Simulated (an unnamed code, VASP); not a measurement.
# Cross-check of Ir between VASP and the unnamed code, part 2 of 2

Aim: how closely do two programs agree when they are given the same cell, functional and k mesh? Of the first pair: The structure shown is the start of the unnamed-code relaxation below; VASP solves that cell, so the two are compared at the walk's first step.

VASP 6.6.1 and the unnamed code.

So far. Step 4 (Comparison): The forces differ by 55 meV/Å r.m.s., which is 8.5 % of the r.m.s. force of 0.651 eV/Å (both taken over all components). With vacuum in the cell, a pressure given here is an average over mostly empty space and none of the material.

### Step 5. The unnamed code: relaxation, LDA

Level of this step: the unnamed code beside VASP: Kohn-Sham DFT, plane waves, LDA (unnamed code).

The two programs are compared at the cell with which this relaxation starts, whose forces are those of its first step.

The structure compared here is the start of the unnamed-code relaxation; VASP solves that cell, so the two are compared at the walk's first step.

input.yaml reads:

```yaml
crystal:
  lattice:
    - [1.8604754608, 1.8604754608, 0.0]
    - [-1.8604754608, 1.8604754608, 0.0]
    - [0.0, 0.0, 31.47998304]
  atoms:
    - { symbol: Ir, position: [0.0, 0.0, 0.2080798184] }
    - { symbol: Ir, position: [0.5, 0.5, 0.2674715545] }
    - { symbol: Ir, position: [0.0, 0.0, 0.3268632906] }
  periodic: [true, true, false]
kpoints:
  mp_grid: { grid: [16, 16, 1] }
hamiltonian:
  xc: lda
  pseudopotentials: { kind: paw, paw: { folder: soft_1 }, xc_functional: pbe }
scf:
  occupations: { method: gaussian, width: 0.1 }
output:
  forces: true
  stress: true
  eigenvalues: true
  write_density: true
  write_potential: true
  elf: true
  volumetric_format: npy
relax:
  adjacent_minimum: "off"
  f_tol: 0.005
  max_steps: 80
  cell: { stress_2d_tol: 0.02 }
```

On the command line:

```sh
> dft run input.yaml --threads 4 --pin off --max-ram 16384MiB --backend cpu --events-out ev --progress --plain --runs-dir out
```

Numbers of over 12 decimals in the logs are rounded to 6 here.

Output:

```text
[...]
Crystal: 3 atoms, lattice volume = 217.928 Å³
Basis set: ecut = 420 eV, 4293 PW (Γ)
Bands: 31, of which v1, the nominal top of the filled ones, is band 26 counted from 1 (25 counted from 0)
Symmetry: 16 space group operations
[...]
k-points: 45 of 256
[...]
--- Relaxed structure (3 steps of the walk, 3 accepted, 1 SCFs on fresh bases) ---
[...]
cell:  # Å, volume = 218.3185 Å³
    - [1.862143, 1.862143, 0.0]
    - [-1.862143, 1.862143, 0.0]
    - [0.0, 0.0, 31.47998304]
  atoms:
    - { symbol: Ir, position: [0, 0, 0.208180] }
    - { symbol: Ir, position: [0.5, 0.5, 0.2674715545] }
    - { symbol: Ir, position: [0, 0, 0.326763] }
[key lines of the parts left out:]
SCF converged after 6 iterations
Free energy (F): -34990.609365 eV
Fermi energy:    -5.806173 eV
P = ½ c Tr σ = -0.0087 N/m
```

Wall time 26 s (4 threads of Arm Neoverse V1, shared host); peak memory 0.58 GiB.

### Step 6. VASP: single point, LDA, start cell, pair 2

The same cell, functional (in two slightly different forms), mesh and smearing now go to VASP, with its own data sets.

INCAR reads:

```
SYSTEM = Ir
PREC = Accurate
ENCUT = 400
EDIFF = 1E-06
NELM = 120
ISMEAR = 0
SIGMA = 0.1
LREAL = .FALSE.
ALGO = Normal
GGA = CA
NBANDS = 19
LASPH = .TRUE.
LORBIT = 11
LWAVE = .FALSE.
LCHARG = .FALSE.
ISIF = 2
LDIPOL = .TRUE.
IDIPOL = 3
DIPOL = 0.5 0.5 0.267
LVHAR = .TRUE.
GGA_COMPAT = .FALSE.
NELMDL = -8
KPAR = 2
```

POSCAR reads:

```
Ir
1.0
    1.8604750000      1.8604750000      0.0000000000
   -1.8604750000      1.8604750000      0.0000000000
    0.0000000000      0.0000000000     31.4799830000
Ir
3
Direct
    0.0000000000      0.0000000000      0.2080798138
    0.5000000000      0.5000000000      0.2674715549
    0.0000000000      0.0000000000      0.3268632960
```

KPOINTS reads:

```
Automatic mesh
0
Gamma
16 16 1
0 0 0
```

The projector-augmented-wave data sets are Ir (LDA family, release 64).

On the command line:

```sh
> mpirun -np 2 vasp_std
```

Output:

```text
[... set-up lines as in an earlier step ...]
 entering main loop
       N       E                     dE             d eps       ncg     rms          rms(c)
DAV:   1     0.211118797592E+03    0.21112E+03   -0.84996E+03  1726   0.880E+02
DAV:   2    -0.119073620852E+02   -0.22303E+03   -0.20736E+03  2143   0.308E+02
DAV:   3    -0.289338140230E+02   -0.17026E+02   -0.15821E+02  2192   0.821E+01
DAV:   4    -0.296291202645E+02   -0.69531E+00   -0.65433E+00  2240   0.177E+01
[...]
DAV:  21    -0.279370514429E+02   -0.19464E-05   -0.17418E-07  1138   0.229E-03    0.734E-04
DAV:  22    -0.279370527598E+02   -0.13170E-05   -0.68296E-08  1097   0.170E-03    0.721E-04
DAV:  23    -0.279370534916E+02   -0.73179E-06   -0.45639E-08  1071   0.121E-03
   1 F= -.27937053E+02 E0= -.27928685E+02  d E =-.167378E-01
```

Parts of OUTCAR (step 6):

```text
  Total        0.8441686      0.8441686      0.5408519      0.0000000     -0.0000000     -0.0000000
  in kB        6.2062265      6.2062265      3.9762783      0.0000000     -0.0000000     -0.0000000
  external PRESSURE =       5.4629104 kB  Pullay stress =       0.0000000 kB

 POSITION                                       TOTAL-FORCE (eV/Angst)
 -----------------------------------------------------------------------------------
      0.00000      0.00000      6.55035        -0.000000      0.000000     -0.145044
      0.00000      1.86048      8.42000         0.000000     -0.000000      0.000000
      0.00000      0.00000     10.28965         0.000000     -0.000000      0.145044
 -----------------------------------------------------------------------------------
    total drift:                                0.000000      0.000000      0.000025

  FREE ENERGIE OF THE ION-ELECTRON SYSTEM (eV)
  ---------------------------------------------------
  free  energy   TOTEN  =       -27.9370534916 eV

  energy  without entropy=      -27.9203157255  energy(sigma->0) =      -27.92868461

[... 3 further parts left out ...]
[key lines of the parts left out:]
E-fermi :  -2.6902
```

The run ends at a pressure of 0.55 GPa, with forces up to 0.15 eV/Å.

### Step 7. Differences

What differs besides the data sets and the points named for the pairs above, as far as they apply: the data sets hold 51 valence electrons in the unnamed code (on its PAW soft_1 files) and 27 in VASP. Total energies have different zeros and are not compared.

Forces (eV/Å; atoms numbered as in POSCAR):

```
atom       unnamed x, y, z          VASP x, y, z
 Ir1   0.000, 0.000, 0.021  0.000, 0.000, -0.145
 Ir2   0.000, 0.000, 0.000   0.000, 0.000, 0.000
 Ir3  0.000, 0.000, -0.021   0.000, 0.000, 0.145
```

The forces differ by 78 meV/Å r.m.s., where the r.m.s. force is 0.010 eV/Å in the unnamed code and 0.068 eV/Å in VASP: the atoms lie near their places of rest in the unnamed code, so a percentage would say little (all taken over all components). With vacuum in the cell, a pressure given here is an average over mostly empty space and none of the material.

### Step 8. The unnamed code: relaxation, LDA

This run makes the geometry at which the two programs are then compared.

The structure compared here is the end of the unnamed-code relaxation.

input.yaml, the sections that differ from step 5:

```yaml
crystal:
  lattice:
    - [1.8621428039, 1.8621428039, 0.0]
    - [-1.8621428039, 1.8621428039, 0.0]
    - [0.0, 0.0, 31.47998304]
  atoms:
    - { symbol: Ir, position: [0.0, 0.0, 0.2081804199] }
    - { symbol: Ir, position: [0.5, 0.5, 0.2674715545] }
    - { symbol: Ir, position: [0.0, 0.0, 0.3267626891] }
  periodic: [true, true, false]
scf:
  occupations: { method: methfessel_paxton, width: 0.2 }
relax:
  adjacent_minimum: "off"
  f_tol: 0.001
  max_steps: 60
  cell: { stress_2d_tol: 0.002 }
# kpoints, hamiltonian, output: as in step 5
```

On the command line:

```sh
> dft run input.yaml --threads 4 --pin off --max-ram 16384MiB --backend cpu --events-out ev --progress --plain --runs-dir out
```

Output:

```text
[...]
Crystal: 3 atoms, lattice volume = 218.318 Å³
Basis set: ecut = 420 eV, 4293 PW (Γ)
Bands: 31, of which v1, the nominal top of the filled ones, is band 26 counted from 1 (25 counted from 0)
Symmetry: 16 space group operations
[...]
k-points: 45 of 256
[...]
--- Relaxed structure (3 steps of the walk, 3 accepted, 1 SCFs on fresh bases) ---
[...]
cell:  # Å, volume = 218.2669 Å³
    - [1.861923, 1.861923, 0.0]
    - [-1.861923, 1.861923, 0.0]
    - [0.0, 0.0, 31.47998304]
  atoms:
    - { symbol: Ir, position: [0, 0, 0.208171] }
    - { symbol: Ir, position: [0.5, 0.5, 0.2674715545] }
    - { symbol: Ir, position: [0, 0, 0.326772] }
[key lines of the parts left out:]
SCF converged after 8 iterations
Free energy (F): -34990.601048 eV
Fermi energy:    -5.803373 eV
P = ½ c Tr σ = -0.0006 N/m
```

Run time: 26 s. Hardware: 4 threads of Arm Neoverse V1, shared host; peak memory 0.58 GiB.

### Step 9. VASP: single point, LDA, relaxed cell, pair 3

The same cell, functional (in two slightly different forms), mesh and smearing now go to VASP, with its own data sets.

Edit INCAR of step 6 so:

```diff
@@ -5,4 +5,4 @@
 NELM = 120
-ISMEAR = 0
-SIGMA = 0.1
+ISMEAR = 1
+SIGMA = 0.2
 LREAL = .FALSE.
```

POSCAR reads:

```
Ir
1.0
    1.8619228405      1.8619228405      0.0000000000
   -1.8619228405      1.8619228405      0.0000000000
    0.0000000000      0.0000000000     31.4799830400
Ir
3
Direct
    0.0000000000      0.0000000000      0.2081712661
    0.5000000000      0.5000000000      0.2674715545
    0.0000000000      0.0000000000      0.3267718429
```

KPOINTS is that of step 6.

On the command line:

```sh
> mpirun -np 2 vasp_std
```

Output:

```text
[... set-up lines as in an earlier step ...]
 entering main loop
       N       E                     dE             d eps       ncg     rms          rms(c)
DAV:   1     0.212924003106E+03    0.21292E+03   -0.84336E+03  1718   0.878E+02
DAV:   2    -0.108572918197E+02   -0.22378E+03   -0.20862E+03  2175   0.307E+02
DAV:   3    -0.289311162146E+02   -0.18074E+02   -0.16881E+02  2177   0.837E+01
DAV:   4    -0.296278334738E+02   -0.69672E+00   -0.66848E+00  2229   0.178E+01
[...]
DAV:  21    -0.279291836296E+02   -0.17352E-05   -0.14468E-07  1130   0.205E-03    0.841E-04
DAV:  22    -0.279291853532E+02   -0.17236E-05   -0.93649E-08  1106   0.177E-03    0.133E-03
DAV:  23    -0.279291857192E+02   -0.36603E-06   -0.31719E-08  1068   0.149E-03
   1 F= -.27929186E+02 E0= -.27929121E+02  d E =-.194449E-03
```

Hardware: 2 MPI ranks of AMD EPYC 9R45 (Zen 5), shared host.

OUTCAR, selected parts (step 9):

```text
  Total        0.7329606      0.7329606      0.6143366      0.0000000      0.0000000     -0.0000000
  in kB        5.3802614      5.3802614      4.5095075      0.0000000      0.0000000     -0.0000000
  external PRESSURE =       5.0900101 kB  Pullay stress =       0.0000000 kB

 POSITION                                       TOTAL-FORCE (eV/Angst)
 -----------------------------------------------------------------------------------
      0.00000      0.00000      6.55323        -0.000000      0.000000     -0.165011
      0.00000      1.86192      8.42000        -0.000000     -0.000000      0.000000
      0.00000      0.00000     10.28677         0.000000     -0.000000      0.165011
 -----------------------------------------------------------------------------------
    total drift:                               -0.000000      0.000000      0.000020

  FREE ENERGIE OF THE ION-ELECTRON SYSTEM (eV)
  ---------------------------------------------------
  free  energy   TOTEN  =       -27.9291857192 eV

  energy  without entropy=      -27.9289912706  energy(sigma->0) =      -27.92912090

[... 1 part as in an earlier step ...]

[... 2 further parts left out ...]
[key lines of the parts left out:]
E-fermi :  -2.6911
```

The run ends at a pressure of 0.51 GPa, with forces up to 0.17 eV/Å.

### Step 10. Comparison

What differs besides the data sets and the points named for the pairs above, as far as they apply: the data sets hold 51 valence electrons in the unnamed code (on its PAW soft_1 files) and 27 in VASP. Total energies have different zeros and are not compared.

Forces (eV/Å; atoms numbered as in POSCAR):

```csv
atom,"unnamed code x, y, z","VASP x, y, z"
Ir1,"0.000, 0.000, 0.000","0.000, 0.000, -0.165"
Ir2,"0.000, 0.000, 0.000","0.000, 0.000, 0.000"
Ir3,"0.000, 0.000, 0.000","0.000, 0.000, 0.165"
```

The forces differ by 78 meV/Å r.m.s., where the r.m.s. force is 0.000 eV/Å in the unnamed code and 0.078 eV/Å in VASP: the atoms lie near their places of rest in the unnamed code, so a percentage would say little (all taken over all components). With vacuum in the cell, a pressure given here is an average over mostly empty space and none of the material.

### Step 11. What came out

* r.m.s. force difference (single point, LDA, start cell, pair 1): 8.5 % of the r.m.s. force
* r.m.s. force difference (single point, LDA, start cell, pair 2): 78 meV/Å
* r.m.s. force difference (single point, LDA, relaxed cell, pair 3): 78 meV/Å

**Reading.** The r.m.s. force difference is 78 meV/Å (single point, LDA, start cell, pair 2), beyond the 12 meV/Å picked in this series as the mark of a large difference. The data sets hold unlike numbers of valence electrons (51 in the unnamed code and 27 in VASP), so part of the differences comes from the potentials. What causes the difference of the single point, LDA, start cell, pair 1 pair stays open here. What causes the difference of the single point, LDA, start cell, pair 2 pair stays open here. What causes the difference of the single point, LDA, relaxed cell, pair 3 pair stays open here. 3 further runs of this series are not shown here. How closely two codes agree says nothing of how well the functional describes the real material.

[Lines on the potential files, build, host, timing and source positions are cut from VASP's logs without a mark.]

[Logs are printed without paths, hosts, clocks, repeated set-up lines and the standing remarks that a program may print on its own settings, such as how far it seeks lower states.]

[Hosts, paths, dates, database ids (printed as entryN), source tags and the programs' standing remarks are cut or masked in the printed files.]
